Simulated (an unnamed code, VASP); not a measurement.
# ZrSe2 in two plane-wave programs, part 2 of 2

Wanted: the spread between two codes on one cell, functional and k mesh. The cell is taken from a series of runs on this material, whose earlier steps may have relaxed, scaled, displaced or heated it; both programs get it as it stands.

VASP 6.6.1 and the unnamed code.

So far: Starting point; VASP: zone-centre phonons, LDA, pair 1.

## (3) the unnamed code: zone-centre phonons, LDA, pair 1

Level of this step: the unnamed code beside VASP: Kohn-Sham DFT, plane waves, LDA (unnamed code).

The unnamed code runs on its PAW soft_1 files.

The same cell, functional (in two slightly different forms) and mesh now go to the unnamed code, which takes its cutoff from its data sets.

File input.yaml:

```yaml
crystal:
  lattice:
    - [3.5046869053, 0.0, 0.0]
    - [-1.7523434527, 3.0351478923, 0.0]
    - [0.0, 0.0, 30.46]
  atoms:
    - { symbol: Zr, position: [0.3333333333, 0.6666666667, 0.3282994091] }
    - { symbol: Se, position: [0.6666666667, 0.3333333333, 0.3842661156] }
    - { symbol: Se, position: [0.6666666667, 0.3333333333, 0.2723327026] }
  periodic: [true, true, false]
kpoints:
  mp_grid: { grid: [9, 9, 1] }
hamiltonian:
  xc: lda
  pseudopotentials: { kind: paw, paw: { folder: soft_1 }, xc_functional: pbe }
scf:
  occupations: { method: fixed }
output:
  eigenvalues: true
phonons:
  method: dfpt
```

The run is started by

```sh
$ dft run input.yaml --threads 4 --pin off --max-ram 16384MiB --backend cpu --events-out ev --progress --plain --runs-dir out
```

Numbers of over 12 decimals in the logs are rounded to 6 here.

Output:

```text
Warning: crystal.symmetry: narrowed to the stabiliser of the run's FFT grids — unitary ops 12 → 6. A phonons.method: dfpt run fills in the rows of the dynamical matrix that it does not solve by its symmetry operations, which is exact only for operations that map its FFT grids onto themselves: filled in by any other, the frequencies could depend on the order in which like atoms are typed, or, by more than the grids' own error, on where the crystal sits among the grids' points. Excluded: 6 operations. The run can therefore solve more perturbations, solve them on more k-points, or both, and cost more. [rest of the remark cut]
Engine: dft, aarch64-unknown-linux-gnu
Pseudopotentials: kind: paw
Pseudopotential: Zr, paw, valence charge 12, recommended cutoff 420 eV (normal), soft_1/Zr.paw
Pseudopotential: Se, paw, valence charge 16, recommended cutoff 420 eV (normal), soft_1/Se.paw
Functional definition: SPW92
  exchange = slater_x
  correlation = pw_c
Crystal: 3 atoms, lattice volume = 324.010 Å³
Basis set: ecut = 420 eV, 6299 PW (Γ), exchange–correlation on 48×48×432 points (8 copies of the dense FFT grid, shifted against one another)
Bands: 27, of which v1, the nominal top of the filled ones, is band 22 counted from 1 (21 counted from 0)
Symmetry: 12 space group operations
k-points: 25 of 81 (irreducible under 2 space group operations, time reversal used)
Non-local potential: Zr, projectors of the file, l = 0: 3, l = 1: 2, l = 2: 2, l = 3: 1
Non-local potential: Se, projectors of the file, l = 0: 2, l = 1: 2, l = 2: 3, l = 3: 1
PAW form: soft (Blöchl's): semilocal exchange-correlation on the pseudo side does not see the compensation charge
PAW frozen core: Zr, regenerated for the run's functional, and the local potential with it (the file was generated under x = pbe(κ = 0.804, μ = 0.219515), c = pbe(β = 0.066725))
PAW frozen core: Se, regenerated for the run's functional, and the local potential with it (the file was generated under x = pbe(κ = 0.804, μ = 0.219515), c = pbe(β = 0.066725))
PAW one-centre angular grid: Zr, 590 points (default); XC on 64 Gauss nodes
PAW one-centre angular grid: Se, 590 points (default); XC on 64 Gauss nodes
Initial density: superposition of atomic densities (neutral atoms: chi_scale 0, normalization atom)
Initial wavefunctions: pseudopotential atomic-orbital guess
Functional: x = slater, c = lda
SCF iter   1: F=—  HF=-14847.970300 eV  |F-HF|=—  |Δ(HF+E_count)|=         —  Δρ=1.74e-2  dr2=1.61e0  ethr=3.10e-3  ⟨swp⟩=7.1  Hψ=3084  notcnv=0  defer=65
preconditioner: auto → Resta (q_TF=auto, 1.956 Å⁻¹)  ε∞=2.0  [insulator: Δε(μ)=0.883 eV  Ē_g=8.465 eV  n_scr=18 (ndim 8)  ℏωp=8.3 eV  f_vac=0.758  ε∞_Penn≈2.0  vacuum switching on, ρ_ref=5.2e-3 e/Å³]
SCF iter   2: F=—  HF=-14847.440600 eV  |F-HF|=—  |Δ(HF+E_count)|=   5.30e-1  Δρ=6.98e-3  dr2=1.63e-1  ethr=3.10e-3  ⟨swp⟩=3.0  Hψ=1366  notcnv=0  defer=62
SCF iter   3: F=—  HF=-14847.396621 eV  |F-HF|=—  |Δ(HF+E_count)|=   4.40e-2  Δρ=2.75e-3  dr2=5.08e-2  ethr=3.70e-4  ⟨swp⟩=3.6  Hψ=1366  notcnv=0  defer=71
SCF iter   4: F=—  HF=-14847.394372 eV  |F-HF|=—  |Δ(HF+E_count)|=   2.25e-3  Δρ=1.77e-3  dr2=3.71e-2  ethr=1.15e-4  ⟨swp⟩=4.2  Hψ=1097  notcnv=0  defer=75
SCF iter   5: F=—  HF=-14847.390004 eV  |F-HF|=—  |Δ(HF+E_count)|=   4.37e-3  Δρ=7.58e-4  dr2=5.82e-3  ethr=8.43e-5  ⟨swp⟩=2.5  Hψ=851  notcnv=0  defer=74
SCF iter   6: F=—  HF=-14847.389298 eV  |F-HF|=—  |Δ(HF+E_count)|=   7.06e-4  Δρ=1.74e-4  dr2=2.49e-4  ethr=1.32e-5  ⟨swp⟩=3.0  Hψ=1015  notcnv=0  defer=74
SCF iter   7: F=—  HF=-14847.389290 eV  |F-HF|=—  |Δ(HF+E_count)|=   8.14e-6  Δρ=2.94e-5  dr2=1.11e-5  ethr=5.67e-7  ⟨swp⟩=2.9  Hψ=1159  notcnv=0  defer=74
SCF iter   8: F=—  HF=-14847.389287 eV  |F-HF|=—  |Δ(HF+E_count)|=   2.63e-6  Δρ=4.09e-6  dr2=7.71e-8  ethr=2.53e-8  ⟨swp⟩=3.4  Hψ=1186  notcnv=0  defer=73
SCF iter   9: F=—  HF=-14847.389360 eV  |F-HF|=—  |Δ(HF+E_count)|=   7.24e-5  Δρ=8.04e-7  dr2=2.03e-9  ethr=1.75e-10  ⟨swp⟩=4.0  Hψ=1547  notcnv=0  defer=71
SCF iter  10: F=—  HF=-14847.389360 eV  |F-HF|=—  |Δ(HF+E_count)|=   1.41e-8  Δρ=1.92e-7  dr2=1.41e-10  ethr=4.61e-12  ⟨swp⟩=3.4  Hψ=1408  notcnv=0  defer=70
SCF iter  11: F=-14847.389360 eV  HF=-14847.389360 eV  |F-HF|=9.28e-11  |Δ(HF+E_count)|=   1.06e-9  Δρ=6.16e-8  dr2=8.89e-12  ethr=1.00e-12  ⟨swp⟩=24.8  Hψ=6493  notcnv=0
SCF 1 converged in 11 iterations: F = -14847.389360 eV  dr2 = 8.89e-12
  greatest PAW one-centre occupation: 1.000 electrons in one spin orbital (limit 2), on the Se atom at site 2 (counted from 0), in its partial waves of l = 2
DFPT response loops at Γ: preconditioner auto → none (the input reference at scf.mixing.eps_inf says where Resta's filter doesn't serve); β = 0.50; Broyden in place of MSR1
SCF converged after 11 iterations
Free energy (F): -14847.389360 eV
Harris-Foulkes:  -14847.389360 eV  (|F-HF|=9.28e-11)
Internal energy: -14847.389360 eV  (E = F + TS)
E sigma→0 (E₀):  -14847.389360 eV
Fermi energy:    -6.341132 eV
--- Per-component energies (eV) ---
  E_band       = -1533.228475
  E_kinetic    = 543.738930
  E_local      = -102200.007400  (includes V_loc(G=0)·N_el)
  E_nonlocal   = -622.978260
  E_hartree    = 50799.151612
  E_xc         = -325.290687
  E_vxc        = -366.432333  (∫ρ·V_xc dr)
  E_paw        = -6950.380594  (= ΣΔE_a)
  E_vpaw       = -485.851644  (= ΣTr[D̂ρ^β])
  E_aug_tail   = -0.000779  (compensation charges beyond the density's cutoff)
  E_ewald      = 43903.572699
  E_core_change = 4.805120  (= ΣΔE_core)
  E_smearing   = -0.000000  (= −TS)
  E_closure    = 0.000000  (closes the sum)
  Σ components = -14847.389360   (vs F -14847.389360, Δ=0.00e0)
--- Band table (eV; the first three rows and the last of 25) ---
  k-point 0: bands = [... 18 lower, -7.3441, -7.1566, -6.3411, -6.3411, -4.6672, -2.3619, -2.3619, -2.3582, ... 1 higher]
  k-point 1: bands = [... 18 lower, -7.4976, -7.2156, -6.6062, -6.4054, -4.7893, -2.7473, -2.5384, -2.4749, ... 1 higher]
  k-point 2: bands = [... 18 lower, -8.2504, -7.1403, -6.9058, -6.7141, -5.2977, -2.8845, -2.6279, -2.3675, ... 1 higher]
  k-point 24: bands = [... 18 lower, -8.9459, -8.2094, -7.6550, -6.7735, -5.4409, -2.8010, -1.9400, -1.9382, ... 1 higher]
--- Phonons (Γ-DFPT): 6 representative perturbations + reference, on 25 of 81 k-points (Σ response iterations 29) ---
  ASR residual: 1.170e-4 → 0.000e0 eV/Å²; symmetrization residual: 2.669e-5 eV/Å²
  The last average, over the group as it would stand without the narrowing to the FFT grids, took up to 3.585e-6 eV/Å² of the zone centre's force constants
  ASR residual per site (eV/Å²): 3.03e-5 1.17e-4 9.59e-5
  Γ frequencies (cm⁻¹): 0.00 0.00 0.00 78.16 78.16 183.37 183.37 221.23 276.07
  non-analytic LO–TO correction: not included (Born effective charges unavailable; polar crystals: no LO–TO splitting at Γ)
```

It took 50 s on 4 threads of Arm Neoverse V1, shared host; peak memory 1.2 GiB.

In the SCF lines HF is the Harris–Foulkes energy and dr2 the Hartree energy of the density residual, in eV; the loop may stop once dr2 is under the threshold and the program's other checks hold. Hψ counts applications of the Hamiltonian.

## (4) Differences

Known differences besides the potentials themselves: the two LDA forms differ slightly; fixed occupations in the unnamed code, narrow Gaussian smearing in VASP; the unnamed code cuts the interaction across the vacuum, VASP repeats the sheet with a dipole correction (LDIPOL); the data sets hold 44 valence electrons in the unnamed code (on its PAW soft_1 files) and 24 in VASP; the cutoff is 420 eV in the unnamed code and 500 eV in VASP; VASP's log shows a relativistic correction to its local exchange, the unnamed code's none. Total energies have different zeros and are not compared.

The two programs side by side:

| quantity | unnamed code | VASP | difference |
| --- | --- | --- | --- |
| frequency 1 of the sorted lists (cm⁻¹) | 0.0 | -167.1 | +167.1 |

That frequency is where the two lists differ most. Here are all the zone-centre modes by rising frequency (cm⁻¹; imaginary ones negative). Three are rigid translations and should lie at zero:

| program | modes |
| --- | --- |
| unnamed code | 0.0, 0.0, 0.0, 78.2, 78.2, 183.4, 183.4, 221.2, 276.1 |
| VASP | -167.1, -0.2, -0.2, 78.8, 78.8, 184.7, 184.7, 222.2, 373.8 |

Not compared: the zone-centre modes one by one (VASP has an acoustic mode far from zero). Where the cell holds vacuum, a pressure given here is an average over it and none of the material.

## (5) VASP: zone-centre phonons, LDA, pair 2

Second derivatives magnify differences that forces hide, and they need a tight electronic threshold.

File INCAR:

```
SYSTEM = ZrSe2
PREC = Accurate
ENCUT = 500
EDIFF = 1E-08
NELM = 120
ISMEAR = 0
SIGMA = 0.01
LREAL = .FALSE.
ALGO = Normal
GGA = CA
NBANDS = 18
LASPH = .TRUE.
LORBIT = 11
LWAVE = .FALSE.
LCHARG = .FALSE.
ISIF = 2
LDIPOL = .TRUE.
IDIPOL = 3
DIPOL = 0.5 0.5 0.328
LVHAR = .TRUE.
IBRION = 8
GGA_COMPAT = .FALSE.
EFERMI = MIDGAP
NELMDL = -8
KPAR = 2
```

File POSCAR:

```
ZrSe2
1.0
    3.5408176982      0.0000000000      0.0000000000
   -1.7704088491      3.0664380768      0.0000000000
    0.0000000000      0.0000000000     30.4600000000
Zr Se
1 2
Direct
    0.3333333333      0.6666666667      0.3282994091
    0.6666666667      0.3333333333      0.3839054778
    0.6666666667      0.3333333333      0.2726933404
```

File KPOINTS:

```
Automatic mesh
0
Gamma
9 9 1
0 0 0
```

The projector-augmented-wave data sets are Zr_sv and Se (LDA family, release 64).

The run is started by

```sh
$ mpirun -np 2 vasp_std
```

Output:

```text
[... set-up lines as in an earlier step ...]
 entering main loop
       N       E                     dE             d eps       ncg     rms          rms(c)
DAV:   1     0.158647343053E+03    0.15865E+03   -0.97201E+03   552   0.932E+02
DAV:   2    -0.347241354944E+01   -0.16212E+03   -0.15849E+03   616   0.211E+02
DAV:   3    -0.218581514563E+02   -0.18386E+02   -0.18326E+02   772   0.647E+01
DAV:   4    -0.224139832280E+02   -0.55583E+00   -0.55452E+00   632   0.103E+01
[...]
DAV:  27    -0.210192420574E+02   -0.26029E-06   -0.74535E-10   456   0.141E-04    0.589E-05
DAV:  28    -0.210192421124E+02   -0.54977E-07    0.75089E-10   392   0.862E-05    0.173E-05
DAV:  29    -0.210192421204E+02   -0.80465E-08    0.10265E-09   282   0.294E-05
   1 F= -.21019242E+02 E0= -.21019242E+02  d E =0.000000E+00
 Linear response reoptimize wavefunctions to high precision
DAV:   1    -0.210192421247E+02   -0.42858E-08    0.10167E-09   340   0.181E-05
DAV:   2    -0.210192421247E+02    0.90949E-11    0.10497E-09   274   0.591E-06
[...]
RMM:  14    -0.779143845621E-01    0.23806E-08   -0.12916E-07  3872   0.581E-05    0.447E-06
RMM:  15    -0.779143950991E-01   -0.10537E-07    0.14259E-07  3789   0.319E-05    0.339E-06
RMM:  16    -0.779143993382E-01   -0.42391E-08   -0.31331E-08  3791   0.178E-05    0.479E-06
 first order change of Fermi-energy   0.82037E-04
 force on displaced ion       2 direction 1 :  -2.722   0.003   0.005
 Linear response progress:
  Degree of freedom:   4/  4
       N       E                     dE             d eps       ncg     rms          rms(c)
RMM:   1    -0.157573596521E+00   -0.15757E+00   -0.14691E-01  1115   0.174E+00
RMM:   2    -0.119438721265E+00    0.38135E-01   -0.21692E-02   828   0.635E-01    0.262E-01
RMM:   3    -0.116580877418E+00    0.28578E-02   -0.10657E-02   796   0.332E-01    0.201E-01
RMM:   4    -0.114999789323E+00    0.15811E-02   -0.10873E-03   779   0.142E-01    0.981E-02
[...]
RMM:  19    -0.115480488452E+00    0.16897E-06    0.13324E-08   950   0.399E-05    0.356E-06
RMM:  20    -0.115480457342E+00    0.31110E-07   -0.30044E-07   955   0.211E-05    0.220E-06
RMM:  21    -0.115480457753E+00   -0.41037E-09   -0.92016E-08   947   0.111E-05    0.139E-06
 first order change of Fermi-energy   0.19350E+00
 force on displaced ion       2 direction 3 :   0.000   0.000  -4.281
 Linear response finished
```

From OUTCAR (step 5):

```text
  Total        1.6666471      1.6666471      0.1471714      0.0000000      0.0000000      0.0000000
  in kB        8.0739598      8.0739598      0.7129617      0.0000000      0.0000000      0.0000000
  external PRESSURE =       5.6202938 kB  Pullay stress =       0.0000000 kB

 POSITION                                       TOTAL-FORCE (eV/Angst)
 -----------------------------------------------------------------------------------
     -0.00000      2.04429     10.00000         0.000000      0.000000      0.000000
      1.77041      1.02215     11.69376         0.000000     -0.000000      0.046275
      1.77041      1.02215      8.30624        -0.000000     -0.000000     -0.046275
 -----------------------------------------------------------------------------------
    total drift:                                0.000000     -0.000000     -0.000003

[... 1 part as in an earlier step ...]

[... 1 further part left out ...]
```

## (6) the unnamed code: zone-centre phonons, LDA, pair 2

The same cell, functional (in two slightly different forms) and mesh now go to the unnamed code, which takes its cutoff from its data sets.

The cell is taken from a series of runs on this material, whose earlier steps may have relaxed, scaled, displaced or heated it; both programs get it as it stands.

input.yaml, the sections that differ from step 3:

```yaml
crystal:
  lattice:
    - [3.5408176982, 0.0, 0.0]
    - [-1.7704088491, 3.0664380768, 0.0]
    - [0.0, 0.0, 30.46]
  atoms:
    - { symbol: Zr, position: [0.3333333333, 0.6666666667, 0.3282994091] }
    - { symbol: Se, position: [0.6666666667, 0.3333333333, 0.3839054778] }
    - { symbol: Se, position: [0.6666666667, 0.3333333333, 0.2726933404] }
  periodic: [true, true, false]
# kpoints, hamiltonian, scf, output, phonons: as in step 3
```

The run is started by

```sh
$ dft run input.yaml --threads 4 --pin off --max-ram 16384MiB --backend cpu --events-out ev --progress --plain --runs-dir out
```

Output:

```text
[...]
Crystal: 3 atoms, lattice volume = 330.725 Å³
Basis set: ecut = 420 eV, 6383 PW (Γ), exchange–correlation on 48×48×432 points (8 copies of the dense FFT grid, shifted against one another)
Bands: 27, of which v1, the nominal top of the filled ones, is band 22 counted from 1 (21 counted from 0)
Symmetry: 12 space group operations
[...]
k-point 2: bands = [... 18 lower, -8.2498, -7.2378, -7.0363, -6.7100, -5.3032, -2.8948, -2.7210, -2.4869, ... 1 higher]
  k-point 24: bands = [... 18 lower, -8.9855, -8.2041, -7.7069, -6.7752, -5.4895, -2.8417, -2.1345, -2.0371, ... 1 higher]
[...]
ASR residual: 1.831e-4 → 0.000e0 eV/Å²; symmetrization residual: 2.528e-5 eV/Å²
[...]
ASR residual per site (eV/Å²): 1.83e-4 1.12e-4 9.87e-5
  Γ frequencies (cm⁻¹): 0.00 0.00 0.00 74.46 74.46 187.98 187.98 219.91 271.02
[...]
[key lines of the parts left out:]
SCF converged after 10 iterations
Free energy (F): -14847.429957 eV
Fermi energy:    -6.418740 eV
```

Elapsed: 45 s, on 4 threads of Arm Neoverse V1, shared host; peak memory 1.1 GiB.

## (7) Side by side

What differs besides the data sets and the points named for the pairs above, as far as they apply: the data sets hold 44 valence electrons in the unnamed code (on its PAW soft_1 files) and 24 in VASP. Total energies have different zeros and are not compared.

The two programs side by side:

| quantity | unnamed code | VASP | difference |
| --- | --- | --- | --- |
| frequency 1 of the sorted lists (cm⁻¹) | 0.0 | -166.0 | +166.0 |

That frequency is where the two lists differ most. Here are all the zone-centre modes by rising frequency (cm⁻¹; imaginary ones negative). Three are rigid translations and should lie at zero:

| program | modes |
| --- | --- |
| unnamed code | 0.0, 0.0, 0.0, 74.5, 74.5, 188.0, 188.0, 219.9, 271.0 |
| VASP | -166.0, -0.1, -0.1, 75.1, 75.1, 189.4, 189.4, 221.0, 368.2 |

Not compared: the zone-centre modes one by one (VASP has an acoustic mode far from zero). Where the cell holds vacuum, a pressure given here is an average over it and none of the material.

## (8) Outcome

```yaml
difference_in_frequency_1_of_the_sorted_lists_zone_centre_phonons_lda_pair_1: 167 cm⁻¹
difference_in_frequency_1_of_the_sorted_lists_zone_centre_phonons_lda_pair_2: 166 cm⁻¹
```

The difference in frequency 1 of the sorted lists is 167 cm⁻¹ (zone-centre phonons, LDA, pair 1). The data sets hold unlike numbers of valence electrons (44 in the unnamed code and 24 in VASP), so part of the differences may come from the potentials. What causes the difference of the zone-centre phonons, LDA, pair 1 pair stays open here. What causes the difference of the zone-centre phonons, LDA, pair 2 pair stays open here. VASP runs on this material, other cells and data sets included, that failed, so that no pair exists: zone-centre phonons, LDA (crashed). How closely two codes agree says nothing of how well the functional describes the real material.

## Going back: the dipole correction in a response run

The input of VASP's phonon run in step 5 combines linear response (IBRION = 8) with the dipole correction (LDIPOL). VASP doesn't warn of that, but in this version the combination can spoil the modes that move atoms along the normal. The modes show it: a free slab can be moved in any direction at no cost, so three of them must be zero, yet only two lie within 10 cm⁻¹ of zero.

The rerun leaves the dipole correction out. Changes to INCAR:

```diff
-LDIPOL = .TRUE.
-IDIPOL = 3
-DIPOL = 0.5 0.5 0.328
-LVHAR = .TRUE.
-KPAR = 2
+KPAR = 4
```

KPAR shares the k points among the ranks. Before and after:

| run | LDIPOL |
| --- | --- |
| first run | on |
| rerun | off |
| finite displacements | on |

The modes in cm⁻¹, with imaginary ones negative and each column sorted, so that a row need not be the same vibration throughout:

| no. | first run | rerun | finite displacements | unnamed code, unchanged |
| --- | --- | --- | --- | --- |
| 1 | -166.0 | -0.1 | 0.0 | 0.0 |
| 2 | -0.1 | -0.1 | 0.0 | 0.0 |
| 3 | -0.1 | 0.0 | 0.0 | 0.0 |
| 4 | 75.1 | 75.1 | 75.1 | 74.5 |
| 5 | 75.1 | 75.1 | 75.1 | 74.5 |
| 6 | 189.4 | 189.3 | 189.3 | 188.0 |
| 7 | 189.4 | 189.3 | 189.3 | 188.0 |
| 8 | 221.0 | 220.9 | 220.7 | 219.9 |
| 9 | 368.2 | 271.4 | 271.9 | 271.0 |

Finite displacements (IBRION = 6) are an independent check, and do work with the dipole correction. Row by row, the rerun and that check differ by at most 0.5 cm⁻¹. The first run was on 2 MPI ranks of AMD EPYC 9R45 (Zen 5), shared host. The new runs used another build of VASP 6.6.1, on 4 MPI ranks of AMD EPYC (Zen 3) in a virtual machine, shared host.

Other runs of this study shared this setting, and were rerun too (modes are numbered from the lowest):

| run | quantity | first | rerun |
| --- | --- | --- | --- |
| LDA phonon run, first cell vector 3.505 Å | mode 1 (cm⁻¹) | -167.1 | -0.1 |
|  | mode 9 (cm⁻¹) | 373.8 | 276.9 |

Row by row, the first run and the rerun differ most at no. 1 (-166.0 against -0.1 cm⁻¹) and no. 9 (368.2 against 271.4 cm⁻¹). Row by row, the rerun and the unnamed code differ by at most 1.3 cm⁻¹. The new values replace the first ones. The other numbers above are still those of the first settings.

[Lines on the potential files, build, host, timing and source positions are cut from VASP's logs without a mark.]

[Logs are printed without paths, hosts, clocks, repeated set-up lines and the standing remarks that a program may print on its own settings, such as how far it seeks lower states.]

[Hosts, paths, dates, database ids (printed as entryN), source tags and the programs' standing remarks are cut or masked in the printed files.]

[VASP runs that did not converge can be left out without a line of their own.]
